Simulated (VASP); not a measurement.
# SiGe3 (P6/mmm) in VASP: a series of runs, part 2 of 2

VASP 6.6.1.

## Step 5: Relaxation of cell and atoms, PBE

This run uses another cell than the first one, of 18.71 Å³/atom.

INCAR reads:

```
PREC     = Accurate       # precision mode
ENCUT    = 600            # plane-wave cutoff, eV
EDIFF    = 1E-6           # SCF threshold, eV
ISMEAR   = 0              # smearing method
SIGMA    = 0.1            # smearing width, eV
LREAL    = F              # projectors in reciprocal space
LASPH    = T              # aspherical terms in the spheres
NELM     = 80             # most SCF steps
ALGO     = Normal         # electronic algorithm
ISIF     = 3              # what is computed and relaxed
LWAVE    = F              # write WAVECAR
LCHARG   = F              # write CHGCAR
GGA      = PE             # functional
IBRION   = 2              # ionic algorithm
NSW      = 100            # ionic steps
EDIFFG   = -0.01          # ionic threshold
```

KPOINTS reads:

```
regular mesh
0
Gamma
  18 18 4
```

POSCAR reads:

```
SiGe3
1.0
    2.7868706927      0.0000000000      0.0000000000
   -1.3934353464      2.4135008169      0.0000000000
    0.0000000000      0.0000000000     11.1291573068
Si Ge
1 3
Direct
    0.0000000000      0.0000000000      0.0000000000
    0.0000000000      0.0000000000      0.2392527208
    0.0000000000      0.0000000000      0.5000000000
    0.0000000000      0.0000000000      0.7607472792
```

Potentials or basis: VASP PAW PBE potentials, release 64 (Si, Ge_d).

Run with:

```bash
$ cat potpaw_PBE.64/Si/POTCAR potpaw_PBE.64/Ge_d/POTCAR > POTCAR
$ mpirun -np 1 vasp_std > vasp.out
```

OUTCAR:

```text
PREC = Accurate
   ENCUT = 600
   EDIFF = 1E-6
   ISMEAR = 0
   LREAL = F
   LASPH = T
   NELM = 80
   ISIF = 3
   GGA = PE
   IBRION = 2
   NSW = 100
   EDIFFG = -0.01

 ion  position               nearest neighbor table
   1  0.000  0.000  0.000-   2 2.66   4 2.66
   2  0.000  0.000  0.239-   1 2.66   3 2.90
   3  0.000  0.000  0.500-   2 2.90   4 2.90
   4  0.000  0.000  0.761-   1 2.66   3 2.90

  LATTYP: Found a hexagonal cell.
 ALAT       =     2.7868706927
 C/A-ratio  =     3.9934243580

  Lattice vectors:

 A1 = (   2.7868706927,   0.0000000000,   0.0000000000)
 A2 = (  -1.3934353464,   2.4135008169,   0.0000000000)
 A3 = (   0.0000000000,   0.0000000000,  11.1291573068)
[... 377 lines left out ...]
  ext. energy  EPLUGINS =         0.00000000
  ---------------------------------------------------
  free energy    TOTEN  =       -17.78060972 eV

  energy without entropy =      -17.77156709  energy(sigma->0) =      -17.77608840

 E-fermi :   7.0222     XC(G=0): -11.0946

 val. band max:        7.0038575579   @ k =   0.2222   0.2222   0.2500
 cond. band min:       7.0500682863   @ k =   0.2222   0.1667   0.0000
 fundamental gap:      0.0462107284
 Fermi energy:         7.0221847960

 k-point     1 :       0.0000    0.0000    0.0000
  band No.  band energies     occupation
      1     -17.7401      2.00000
      2     -17.6799      2.00000
      3     -17.6799      2.00000
      4     -17.6727      2.00000
      5     -17.6727      2.00000
      6     -17.6711      2.00000
[... 709 lines left out ...]
     26       9.7972      0.00000
     27       9.9565      0.00000

 [... further k-points ...]

------------------------ aborting loop because EDIFF is reached ----------------------------------------

  FORCE on cell =-STRESS in cart. coord.  units (eV):
  Direction    XX          YY          ZZ          XY          YZ          ZX
  --------------------------------------------------------------------------------------
  -------------------------------------------------------------------------------------
  Total        0.0109955      0.0109955      0.0082786     -0.0000000     -0.0000000      0.0000000
  in kB        0.2410451      0.2410451      0.1814838     -0.0000000     -0.0000000      0.0000000
  external PRESSURE =       0.2211913 kB  Pullay stress =       0.0000000 kB
[... 19 lines left out ...]
  FREE ENERGIE OF THE ION-ELECTRON SYSTEM (eV)
  ---------------------------------------------------
  free  energy   TOTEN  =       -17.7806097179 eV

  energy  without entropy=      -17.7715670908  energy(sigma->0) =      -17.77608840

 reached required accuracy - stopping structural energy minimisation
```

OSZICAR:

```text
N       E                     dE             d eps       ncg     rms          rms(c)
DAV:   1     0.368857098942E+03    0.36886E+03   -0.25375E+04  6495   0.484E+03
[... 137 lines left out ...]
DAV:   2    -0.177817949194E+02    0.34597E-02   -0.62663E-03  8201   0.130E+00    0.205E-01
DAV:   3    -0.177806870599E+02    0.11079E-02   -0.22090E-03  8520   0.754E-01    0.481E-02
DAV:   4    -0.177806303268E+02    0.56733E-04   -0.19303E-04  8438   0.402E-01    0.293E-02
DAV:   5    -0.177806078768E+02    0.22450E-04   -0.78387E-05  8234   0.194E-01    0.961E-03
DAV:   6    -0.177806111246E+02   -0.32478E-05   -0.12868E-05  6015   0.737E-02    0.315E-03
DAV:   7    -0.177806098316E+02    0.12930E-05   -0.22820E-06  3609   0.485E-02    0.119E-03
DAV:   8    -0.177806097179E+02    0.11372E-06   -0.90658E-07  3154   0.211E-02
  16 F= -.17780610E+02 E0= -.17776088E+02  d E =-.191259E-03
```

CONTCAR:

```text
SiGe3
   1.00000000000000
     2.8297931814472488   -0.0000000000008803    0.0000000000000000
    -1.4148965907751565    2.4506727825473495   -0.0000000000000000
    -0.0000000000000000    0.0000000000000000   10.5387542747846812
  Si              Ge
     1     3
Direct
     0.0000000000000000    0.0000000000000000    0.0000000000000000
     0.0000000000000000    0.0000000000000000    0.2436009723619018
     0.0000000000000000    0.0000000000000000    0.5000000000000000
     0.0000000000000000    0.0000000000000000    0.7563990276380980

  0.00000000E+00  0.00000000E+00  0.00000000E+00
  0.00000000E+00  0.00000000E+00  0.00000000E+00
  0.00000000E+00  0.00000000E+00  0.00000000E+00
  0.00000000E+00  0.00000000E+00  0.00000000E+00
```

Wall time 15 min (1 thread of Intel Xeon 6975P-C (Granite Rapids), shared host); peak memory 0.39 GiB.

What came out:

| Item | Value |
| --- | --- |
| Free energy | -17.7806 eV |
| Relaxed volume | 18.27 Å³/atom |
| Relaxed cell | a = 2.830 Å, b = 2.830 Å, c = 10.539 Å, α = 90.00°, β = 90.00°, γ = 120.00° |
| Space group after relaxing (to 0.1 Å) | P6/mmm (No. 191) |
| Energy gained by relaxing | 28.5 meV/atom |
| Ionic steps | 16 |
| Pressure after relaxing | 0.0 GPa |

The path:
| step | energy change (eV) | largest force (eV/Å) | pressure (GPa) | volume (Å³) |
| --- | --- | --- | --- | --- |
| 1 | 0.0000 | 0.0150 | -0.69 | 74.86 |
| 2 | -0.0997 | 0.2105 | -0.40 | 73.91 |
| 3 | -0.1025 | 0.2456 | -0.24 | 73.71 |
| 4 | -0.1025 | 0.2408 | -0.20 | 73.73 |
| 5 | -0.1079 | 0.1833 | -0.22 | 73.46 |
| 6 | -0.1133 | 0.0126 | 0.43 | 72.64 |
| 7 | -0.1136 | 0.0339 | 0.42 | 72.80 |
| 8 | -0.1135 | 0.0236 | -0.40 | 73.48 |
| 9 | -0.1141 | 0.0075 | 0.01 | 73.11 |
| 10 | -0.1141 | 0.0033 | 0.03 | 73.14 |
| 11 | -0.1139 | 0.0100 | 0.24 | 73.31 |
| 12 | -0.1138 | 0.0166 | -0.07 | 73.39 |
| 13 | -0.1138 | 0.0134 | -0.24 | 73.36 |
| 14 | -0.1139 | 0.0108 | 0.03 | 73.33 |
| 15 | -0.1139 | 0.0102 | -0.13 | 73.32 |
| 16 | -0.1141 | 0.0007 | 0.02 | 73.09 |

Final structure:
```yaml
crystal:
  lattice:
    - [2.82979, 0.00000, 0.00000]
    - [-1.41490, 2.45067, 0.00000]
    - [0.00000, 0.00000, 10.53875]
  atoms:
    - { symbol: Si, position: [0.00000, 0.00000, 0.00000] }
    - { symbol: Ge, position: [0.00000, 0.00000, 0.24360] }
    - { symbol: Ge, position: [0.00000, 0.00000, 0.50000] }
    - { symbol: Ge, position: [0.00000, 0.00000, 0.75640] }
```

Levels at points of the mesh, in eV from the Fermi level:
```tsv
k point	band 20	band 21	band 22	band 23	band 24	band 25	band 26	band 27
(0.00, 0.00, 0.00)	-6.07	-0.69	-0.63	7.03	8.24	8.24	9.41	9.51
(0.50, 0.00, 0.00)	-4.58	-4.50	-3.39	-2.45	-1.97	3.02	3.73	3.81
(0.00, 0.00, 0.50)	-4.24	-4.04	3.14	3.79	8.34	8.34	8.94	8.94
(0.50, 0.00, 0.50)	-5.38	-4.74	-3.41	-3.12	0.15	0.56	4.14	4.27
```

Caveat: the highest band isn't always empty, so the run may have too few bands.

## Step 6: The runs side by side

| task | cell | k mesh | cutoff (eV) | gap on the mesh (eV) | pressure (GPa) | relaxed volume (Å³/atom) |
| --- | --- | --- | --- | --- | --- | --- |
| relaxation of cell and atoms | relaxed from a = 2.821, b = 2.821, c = 10.597 Å, angles 90.0, 90.0, 120.0°, 4 atoms, atomic positions A | 6 × 6 × 2 | 600 | - | -0.1 | 18.77 |
| single point | a = 2.829, b = 2.829, c = 10.541 Å, angles 90.0, 90.0, 120.0°, 4 atoms, atomic positions B | 18 × 18 × 4 | 520 | none | -0.1 | - |
| single point | a = 2.829, b = 2.829, c = 10.556 Å, angles 90.0, 90.0, 120.0°, 4 atoms, atomic positions B | 18 × 18 × 6 | 520 | none | -0.1 | - |
| relaxation of cell and atoms | relaxed from a = 2.787, b = 2.787, c = 11.129 Å, angles 90.0, 90.0, 120.0°, 4 atoms, atomic positions C | 18 × 18 × 4 | 600 | - | 0.0 | 18.27 |

Alike in all rows: level PBE; potentials or basis VASP PAW PBE potentials, release 64 (Si, Ge_d); no spin polarisation; smearing gaussian 0.1 eV.

Caveats: some runs use coarse meshes; the highest band isn't always empty, so the run may have too few bands (at least some runs).

Absolute energies hang on the potentials; compare differences alone.

Refining the calculation:

There is a warning in the output of some of the VASP runs behind these results:

```
Your highest band is occupied at some k-points! Unless you are
performing a calculation for an insulator or semiconductor, without
unoccupied bands, you have included TOO FEW BANDS!! Please increase
the parameter NBANDS in file INCAR to ensure that the highest band
is unoccupied at all k-points. It is always recommended to include
a few unoccupied bands to accelerate the convergence of
molecular-dynamics runs (even for insulators or semiconductors),
since the presence of unoccupied bands improves wavefunction
prediction and helps to suppress 'band-crossings'.
```

With so few bands the highest one wasn't always empty. A run without an empty band can't tell whether further states should be occupied, and if they should, its results are off.

The runs in the next table were repeated with the change shown and all else as before. The warning no longer appears. No other runs are compared here.

| run | change | quantity | first run | second run |
| --- | --- | --- | --- | --- |
| step 5: SiGe3, PBE, 18×18×4 mesh | NBANDS default → 38 | energy per atom, σ → 0 (eV) | -4.4440 | -4.4444 |
| SiGe3, PBE, 6×6×2 mesh; its input isn't in this part, but step 6 uses its results | NBANDS default → 38 | relaxed volume per atom (Å³) | 18.77 | 18.75 |

The values in the table hardly move, which could only be known by checking.

All runs used VASP 6.6.1, the later ones in a build with local bug fixes. The second runs took 177 s to 18 min each on one core of an Intel Xeon, on a shared host.
